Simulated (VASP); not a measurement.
Write the native input for VASP 6.6.1 that does the following.

- Task: G0W0 quasiparticle levels
- Functional: PBE
- Potentials or basis: VASP PAW PBE potentials, release 64 (Hf_sv_GW, S_GW)
- Cutoff: 500 eV
- k mesh: 6 × 6 × 2
- Occupations: gaussian, width 0.01 eV
- Spin: no spin polarisation
- Dipole correction: no
- GW scheme: G0W0
- GW iterations: 1
- Cutoff of the response function: 60
- Frequency points: 48
- Empty bands: 38
- Further INCAR settings: ALGO = EVGW0; EDIFF = 1e-08; NBANDS = 50

The system is HfS2.

```
CELL_PARAMETERS angstrom
3.63030 0.00000 0.00000
-1.81515 3.14393 0.00000
0.00000 0.00000 5.87836
ATOMIC_POSITIONS crystal
Hf 0.00000 0.00000 0.00000
S 0.33333 0.66667 0.24463
S 0.66667 0.33333 0.75537
```

These files were run (other wordings do the same):

POSCAR

```
HfS2
1.0
    3.6302959563      0.0000000000      0.0000000000
   -1.8151479781      3.1439285214      0.0000000000
    0.0000000000      0.0000000000      5.8783581538
Hf S
1 2
Direct
    0.0000000000      0.0000000000      0.0000000000
    0.3333333333      0.6666666667      0.2446279711
    0.6666666667      0.3333333333      0.7553720289
```

INCAR.step1

```
SYSTEM = HfS2
PREC = Accurate
ENCUT = 500
EDIFF = 1E-8
ISMEAR = 0
SIGMA = 0.01
LREAL = .FALSE.
LASPH = .TRUE.
NELM = 100
ALGO = Normal
LWAVE = .TRUE.
LCHARG = .FALSE.
GGA = PE
```

INCAR.step2

```
SYSTEM = HfS2
PREC = Accurate
ENCUT = 500
EDIFF = 1E-8
ISMEAR = 0
SIGMA = 0.01
LREAL = .FALSE.
LASPH = .TRUE.
NELM = 1
ALGO = Exact
LWAVE = .TRUE.
LCHARG = .FALSE.
GGA = PE
NBANDS = 50
LOPTICS = .TRUE.
ISTART = 1
```

INCAR.step3

```
SYSTEM = HfS2
PREC = Accurate
ENCUT = 500
EDIFF = 1E-8
ISMEAR = 0
SIGMA = 0.01
LREAL = .FALSE.
LASPH = .TRUE.
ALGO = EVGW0
LWAVE = .FALSE.
LCHARG = .FALSE.
GGA = PE
NELMGW = 1
NBANDS = 50
ENCUTGW = 60
NOMEGA = 48
PRECFOCK = Fast
ISTART = 1
NBANDSGW = 20
```

KPOINTS

```
regular mesh
0
G
  6 6 2
  0 0 0
```

Potentials or basis: VASP PAW PBE potentials, release 64 (Hf_sv_GW, S_GW).

Launch:

```bash
$ cat potpaw_PBE.64/Hf_sv_GW/POTCAR potpaw_PBE.64/S_GW/POTCAR > POTCAR
$ cp INCAR.step1 INCAR
$ mpirun -np 1 vasp_std > vasp.out
$ cp INCAR.step2 INCAR
$ mpirun -np 1 vasp_std > vasp.out
$ cp INCAR.step3 INCAR
$ mpirun -np 1 vasp_std > vasp.out
```

Results of the run:

| Item | Value |
| --- | --- |
| Band gap on the k mesh, mean-field level | 1.04 eV, indirect (least direct gap 1.91 eV) |
| Quasiparticle gap | 2.06 eV |
| Least direct quasiparticle gap | 3.05 eV |

Caveat: the k points lie up to 0.53 Å⁻¹ apart; screening cutoff and mesh are small and nothing is extrapolated, so the quasiparticle values aren't converged; spin-orbit coupling is left out, which moves the levels of the heavy elements.

It took 7.3 min on 1 thread of AMD EPYC 7R43 64-Core Processor (Zen 3), on a shared host, peak memory 1.1 GiB.

Checking the settings:

The output of the VASP run above holds a warning:

```
Automatic setting of frequency mesh for GW failed. Frequency mesh
properly not suitable for determining QP energies. Consider
increasing number of kpoints.
```

The frequency grid, with NOMEGA = 48 and OMEGAMAX left to VASP, is too coarse for a Kohn–Sham gap of 1.04 eV. By default VASP stretches the grid to reach the deepest valence level, and Hf_sv_GW holds deep semicore states, so few points are left for the transitions near the gap. The warning speaks of k-points, but it appears when OMEGAMAX/NOMEGA is more than about half the Kohn–Sham gap, and a denser frequency grid ends it on the same k mesh.

So the calculation was run again with these lines in the INCAR, and nothing else changed:

```
NOMEGA = 96
OMEGAMAX = 30
```

The warning no longer appears. A third run, with NOMEGA = 192, tests whether that is enough.

|  | first run | second run | third run |
| --- | --- | --- | --- |
| quasiparticle gap (eV) | 2.06 | 1.86 | 1.84 |
| least direct quasiparticle gap (eV) | 3.05 | 2.83 | 2.81 |

The coarse grid made the gap 0.20 eV wider than the second run's. Refining further moves it by only 0.02 eV, so about 1.84 eV is the value to keep from these settings. The k mesh, the bands and the response cutoff are unchanged, so this says nothing about their convergence.

All runs used VASP 6.6.1, the later ones in a build with local bug fixes that don't change this comparison. The second took 251 s on one core of an Intel Xeon 6975P-C, on a shared host.
